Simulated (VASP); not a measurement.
# Si8N (P6/mmm) in VASP: relaxation of cell and atoms with PBE

Aim: the relaxation of cell and atoms of Si8N with PBE.

Everything below comes from runs of VASP 6.6.1. Logs are shortened: lines on timing, memory, paths and dates and some standing lists are left out, and cuts for length are marked.

**1. The cell of the first run**

It takes space group P6/mmm (No. 191, hexagonal). Conventional cell: a = 8.178 Å, b = 8.178 Å, c = 2.670 Å, α = 90.00°, β = 90.00°, γ = 120.00°. Si (site symmetry mm2) has 5 Si at 2.33 to 2.67 Å and 2 N at 2.69 Å within 3.1 Å. Within 3.2 Å of Si (site symmetry -6m2) lie 5 Si at 2.39 to 2.67 Å. Within 3.5 Å of N (site symmetry 6/mmm) lie 2 N at 2.67 Å and 12 Si at 2.69 Å.

The cell was generated, and may not be a known phase.

**2. Relaxation of cell and atoms, PBE**

The input, INCAR:

```
SYSTEM = Si8N
  ALGO = Normal
  EDIFF = 1E-7
  EDIFFG = -0.01
  ENCUT = 600
  GGA = PE
  IBRION = 2
  ISIF = 3
  ISMEAR = 0
  LASPH = .TRUE.
  LCHARG = .FALSE.
  LREAL = .FALSE.
  LWAVE = .FALSE.
  NELM = 100
  NSW = 100
  PREC = Accurate
  SIGMA = 0.1
```

The input, KPOINTS:

```
k-points
0
G
  6 6 14
  0 0 0
```

The input, POSCAR:

```
Si8N
1.0
    8.1775890297      0.0000000000      0.0000000000
   -4.0887945148      7.0819998414      0.0000000000
    0.0000000000      0.0000000000      2.6703201544
Si N
8 1
Direct
    0.8354507520      0.1645492480      0.0000000000
    0.8354507520      0.6709015039      0.0000000000
    0.3290984961      0.1645492480      0.0000000000
    0.1645492480      0.8354507520      0.0000000000
    0.1645492480      0.3290984961      0.0000000000
    0.6709015039      0.8354507520      0.0000000000
    0.3333333333      0.6666666667      0.0000000000
    0.6666666667      0.3333333333      0.0000000000
    0.0000000000      0.0000000000      0.5000000000
```

Potentials or basis: VASP PAW PBE potentials, release 64 (Si, N).

Run with:

```
$ cat potpaw_PBE.64/Si/POTCAR potpaw_PBE.64/N/POTCAR > POTCAR
$ mpirun -np 1 vasp_std > vasp.out
```

OUTCAR:

```text
SYSTEM = Si8N
   EDIFF = 1E-7
   EDIFFG = -0.01
   ENCUT = 600
   GGA = PE
   IBRION = 2
   ISIF = 3
   ISMEAR = 0
   LASPH = .TRUE.
   LREAL = .FALSE.
   NELM = 100
   NSW = 100
   PREC = Accurate

 ion  position               nearest neighbor table
   1  0.835  0.165  0.000-   6 2.33   5 2.33   8 2.39
   2  0.835  0.671  0.000-   4 2.33   6 2.33   8 2.39
   3  0.329  0.165  0.000-   4 2.33   5 2.33   8 2.39
   4  0.165  0.835  0.000-   3 2.33   2 2.33   7 2.39
   5  0.165  0.329  0.000-   1 2.33   3 2.33   7 2.39
   6  0.671  0.835  0.000-   1 2.33   2 2.33   7 2.39
   7  0.333  0.667  0.000-   5 2.39   4 2.39   6 2.39
   8  0.667  0.333  0.000-   2 2.39   1 2.39   3 2.39
   9  0.000  0.000  0.500-

  LATTYP: Found a hexagonal cell.
 ALAT       =     8.1775890297
 C/A-ratio  =     0.3265412513

  Lattice vectors:

 A1 = (   8.1775890297,   0.0000000000,   0.0000000000)
 A2 = (  -4.0887945148,   7.0819998414,   0.0000000000)
 A3 = (   0.0000000000,   0.0000000000,   2.6703201544)

Analysis of symmetry for initial positions (statically):
=====================================================================
 Subroutine PRICEL returns:
 Original cell was already a primitive cell.

 Routine SETGRP: Setting up the symmetry group for a
 hexagonal supercell.

 Subroutine GETGRP returns: Found 24 space group operations
 (whereof 24 operations were pure point group operations)
 out of a pool of 24 trial point group operations.

The static configuration has the point symmetry D_6h.

Analysis of symmetry for dynamics (positions and initial velocities):
=====================================================================
 Subroutine PRICEL returns:
 Original cell was already a primitive cell.

 Routine SETGRP: Setting up the symmetry group for a
 hexagonal supercell.

 Subroutine GETGRP returns: Found 24 space group operations
 (whereof 24 operations were pure point group operations)
 out of a pool of 24 trial point group operations.

The dynamic configuration has the point symmetry D_6h.

 Subroutine INISYM returns: Found 24 space group operations
 (whereof 24 operations are pure point group operations),
 and found     1 'primitive' translations

----------------------------------------------------------------------------------------

                                     Primitive cell

  volume of cell :     154.6481

  direct lattice vectors                    reciprocal lattice vectors
     8.177589030  0.000000000  0.000000000     0.122285431  0.070601527  0.000000000
    -4.088794515  7.081999841  0.000000000     0.000000000  0.141203053  0.000000000
     0.000000000  0.000000000  2.670320154     0.000000000  0.000000000  0.374486931
[... 106 lines left out ...]
   POTIM  = 0.5000    time-step for ionic-motion
   TEBEG  =    0.0;   TEEND  =   0.0 temperature during run
   PSTRESS=    0.0 pullay stress
   NELECT =      37.0000    total number of electrons
   NUPDOWN=      -1.0000    fix difference up-down
   EMIN   =  10.00;   EMAX   =-10.00  energy-range for DOS
   EFERMI =   0.00;   METHOD = LEGACY
   ISMEAR =     0;   SIGMA  =   0.10  broadening in eV -4-tet -1-fermi 0-gaus
   EFERMI_NEDOS =   21; number of points for ismear=-14 and -15
   IALGO  =     38    algorithm
   IMIX   =      4    mixing-type and parameters
     AMIX     =   0.40;   BMIX     =  1.00
     AMIX_MAG =   1.60;   BMIX_MAG =  1.00
  volume/ion in A,a.u.               =      17.18       115.96
  Fermi-wavevector in a.u.,A,eV,Ry     =   1.016312  1.920552 14.053334  1.032891
  Thomas-Fermi vector in A             =   2.149649
   LORBIT       =      0    0 simple, 1 ext, 2 COOP (PROOUT), +10 PAW based schemes
   GGA     = PE    functional components
   LHFCALC =     F    Hartree Fock is set to
   AEXX    =    0.0000 exact exchange contribution
   IVDW    =     0    specifies the selected vdW correction
   LEPSILON=     F    determine dielectric tensor
   LRPA    =     F    only Hartree local field effects (RPA)
 conjugate gradient relaxation of ions
 non-spin polarized calculation
 Gauss-broadening in eV      SIGMA  =   0.10
  energy-cutoff  :      600.00
  volume of cell :      154.65
 maximum number of plane-waves:      5201
 NGX is ok and might be reduce to    70
   NGX = 33   NGY = 33   NGZ = 11

--------------------------------------- Ionic step        1  -------------------------------------------

 number of electron      37.0000001 magnetization

 Free energy of the ion-electron system (eV)
  ---------------------------------------------------
  ext. energy  EPLUGINS =         0.00000000
  ---------------------------------------------------
  free energy    TOTEN  =       -44.67681605 eV

  energy without entropy =      -44.65709452  energy(sigma->0) =      -44.66695529

------------------------ aborting loop because EDIFF is reached ----------------------------------------

  FORCE on cell =-STRESS in cart. coord.  units (eV):
  Direction    XX          YY          ZZ          XY          YZ          ZX
  --------------------------------------------------------------------------------------
  -------------------------------------------------------------------------------------
  Total        0.1754297      0.1754297     -0.4959034      0.0000000     -0.0000000      0.0000000
  in kB        1.8174781      1.8174781     -5.1376337      0.0000000     -0.0000000      0.0000000
  external PRESSURE =      -0.5008925 kB  Pullay stress =       0.0000000 kB
[... 30 lines left out ...]
--------------------------------------- Ionic step        2  -------------------------------------------

 number of electron      37.0000001 magnetization

 E-fermi :   6.6653     XC(G=0):  -9.9996

 val. band max:        6.6572131456   @ k =   0.3333   0.0000   0.2857
 cond. band min:       6.6764774254   @ k =   0.3333   0.0000   0.3571
 fundamental gap:      0.0192642798
 Fermi energy:         6.6653406344

 k-point     1 :       0.0000    0.0000    0.0000
  band No.  band energies     occupation
      1      -8.0688      2.00000
      2      -4.8545      2.00000
      3      -4.1961      2.00000
      4      -4.1961      2.00000
      5      -3.7433      2.00000
      6      -2.1547      2.00000
[... 657 lines left out ...]
--------------------------------------- Ionic step        3  -------------------------------------------

 number of electron      37.0000000 magnetization

 Free energy of the ion-electron system (eV)
  ---------------------------------------------------
  ext. energy  EPLUGINS =         0.00000000
  ---------------------------------------------------
  free energy    TOTEN  =       -44.67898190 eV

  energy without entropy =      -44.65983236  energy(sigma->0) =      -44.66940713

 E-fermi :   6.6668     XC(G=0): -10.0022

 val. band max:        6.6402525826   @ k =   0.0000   0.0000   0.0714
 cond. band min:       6.6713912209   @ k =   0.3333   0.0000   0.2857
 fundamental gap:      0.0311386383
 Fermi energy:         6.6667831542

 k-point     1 :       0.0000    0.0000    0.0000
  band No.  band energies     occupation
      1      -8.0614      2.00000
      2      -4.8606      2.00000
      3      -4.1935      2.00000
      4      -4.1935      2.00000
      5      -3.7546      2.00000
      6      -2.1601      2.00000
[... 651 lines left out ...]
  FREE ENERGIE OF THE ION-ELECTRON SYSTEM (eV)
  ---------------------------------------------------
  free  energy   TOTEN  =       -44.6789818974 eV

  energy  without entropy=      -44.6598323583  energy(sigma->0) =      -44.66940713

 reached required accuracy - stopping structural energy minimisation
```

CONTCAR:

```text
Si8N
   1.00000000000000
     8.1900752511341643    0.0000000000000881    0.0000000000000000
    -4.0950376255169294    7.0928132263590866    0.0000000000000000
     0.0000000000000000   -0.0000000000000000    2.6587945675077154
  Si              N
     8     1
Direct
     0.8351252565758905    0.1648747434241094    1.0000000000000000
     0.8351252565758905    0.6702505130517793    0.0000000000000000
     0.3297494869482206    0.1648747434241094    0.0000000000000000
     0.1648747434241094    0.8351252565758905    0.0000000000000000
     0.1648747434241094    0.3297494869482206    1.0000000000000000
     0.6702505130517793    0.8351252565758905    0.0000000000000000
     0.3333333332999970    0.6666666667000030    0.0000000000000000
     0.6666666667000030    0.3333333332999970    0.0000000000000000
     0.0000000000000000    0.0000000000000000    0.5000000000000000

  0.00000000E+00  0.00000000E+00  0.00000000E+00
  0.00000000E+00  0.00000000E+00  0.00000000E+00
  0.00000000E+00  0.00000000E+00  0.00000000E+00
  0.00000000E+00  0.00000000E+00  0.00000000E+00
  0.00000000E+00  0.00000000E+00  0.00000000E+00
  0.00000000E+00  0.00000000E+00  0.00000000E+00
  0.00000000E+00  0.00000000E+00  0.00000000E+00
  0.00000000E+00  0.00000000E+00  0.00000000E+00
  0.00000000E+00  0.00000000E+00  0.00000000E+00
```

It took 11 min on 1 thread of Intel Xeon Platinum 8175M at 2.50GHz (Skylake/Cascade Lake), shared host; peak memory 0.46 GiB.

What came out:

```
Free energy                           : -44.6790 eV
Relaxed volume                        : 17.16 Å³/atom
Relaxed cell                          : a = 8.190 Å, b = 8.190 Å, c = 2.659 Å, α = 90.00°, β = 90.00°, γ = 120.00°
Space group after relaxing (to 0.1 Å) : P6/mmm (No. 191)
Energy gained by relaxing             : 0.2 meV/atom
Ionic steps                           : 3
Pressure after relaxing               : -0.1 GPa
Largest force after relaxing          : 0.006 eV/Å
```

Forces on the atoms (eV/Å):
```
Si   0.005 -0.003  0.000
Si   0.000  0.006  0.000
Si  -0.005 -0.003  0.000
Si  -0.005  0.003  0.000
Si   0.000 -0.006  0.000
Si   0.005  0.003  0.000
Si   0.000  0.000  0.000
Si   0.000  0.000  0.000
N    0.000  0.000  0.000
```

Step by step:
```
step  energy change (eV)  largest force (eV/Å)  pressure (GPa)  volume (Å³)
   1              0.0000                0.0589           -0.05       154.65
   2             -0.0018                0.0194           -0.07       154.53
   3             -0.0022                0.0056           -0.09       154.45
```

Final structure:
```
Si N
1.0
     8.19008    0.00000    0.00000
    -4.09504    7.09281    0.00000
     0.00000    0.00000    2.65879
Si N
8 1
Direct
  0.83513 0.16487 0.00000
  0.83513 0.67025 0.00000
  0.32975 0.16487 0.00000
  0.16487 0.83513 0.00000
  0.16487 0.32975 0.00000
  0.67025 0.83513 0.00000
  0.33333 0.66667 0.00000
  0.66667 0.33333 0.00000
  0.00000 0.00000 0.50000
```

Levels at points of the mesh, in eV from the Fermi level:
```
           k point  band 15  band 16  band 17  band 18  band 19  band 20  band 21  band 22
(0.00, 0.00, 0.00)    -1.22    -1.22    -0.94    -0.94     0.61     0.76     3.46     3.46
(0.50, 0.00, 0.00)    -0.18    -0.17     0.29     0.61     1.64     2.26     2.31     2.45
(0.00, 0.00, 0.50)    -2.03    -1.71    -1.33    -1.28    -1.28    -0.49    -0.49    -0.22
(0.50, 0.00, 0.50)    -2.71    -2.44    -2.12    -0.93    -0.90    -0.80    -0.72    -0.61
```

Caveat: the highest band isn't always empty, so the run may have too few bands.

A closer look at the VASP input:

There is a warning in the output of the VASP run above:

```
Your highest band is occupied at some k-points! Unless you are
performing a calculation for an insulator or semiconductor, without
unoccupied bands, you have included TOO FEW BANDS!! Please increase
the parameter NBANDS in file INCAR to ensure that the highest band
is unoccupied at all k-points. It is always recommended to include
a few unoccupied bands to accelerate the convergence of
molecular-dynamics runs (even for insulators or semiconductors),
since the presence of unoccupied bands improves wavefunction
prediction and helps to suppress 'band-crossings'.
```

With 23 bands the highest one wasn't always empty. A run without an empty band can't tell whether further states should be occupied, and if they should, its results are off.

The run was repeated with this line in the INCAR, and nothing else changed:

```
NBANDS = 33
```

The warning no longer appears.

|  | first run | second run |
| --- | --- | --- |
| energy per atom, σ → 0 (eV) | -4.9633 | -4.9633 |
| relaxed volume per atom (Å³) | 17.16 | 17.13 |
| relaxed length of the first cell vector (Å) | 8.190 | 8.186 |
| relaxed length of the third cell vector (Å) | 2.659 | 2.657 |

Here the values hardly move, which could only be known by checking.

Both runs used VASP 6.6.1, the later one in a build with local bug fixes. The second took 15 min on one core of an Intel Xeon Platinum 8375C, on a shared host.
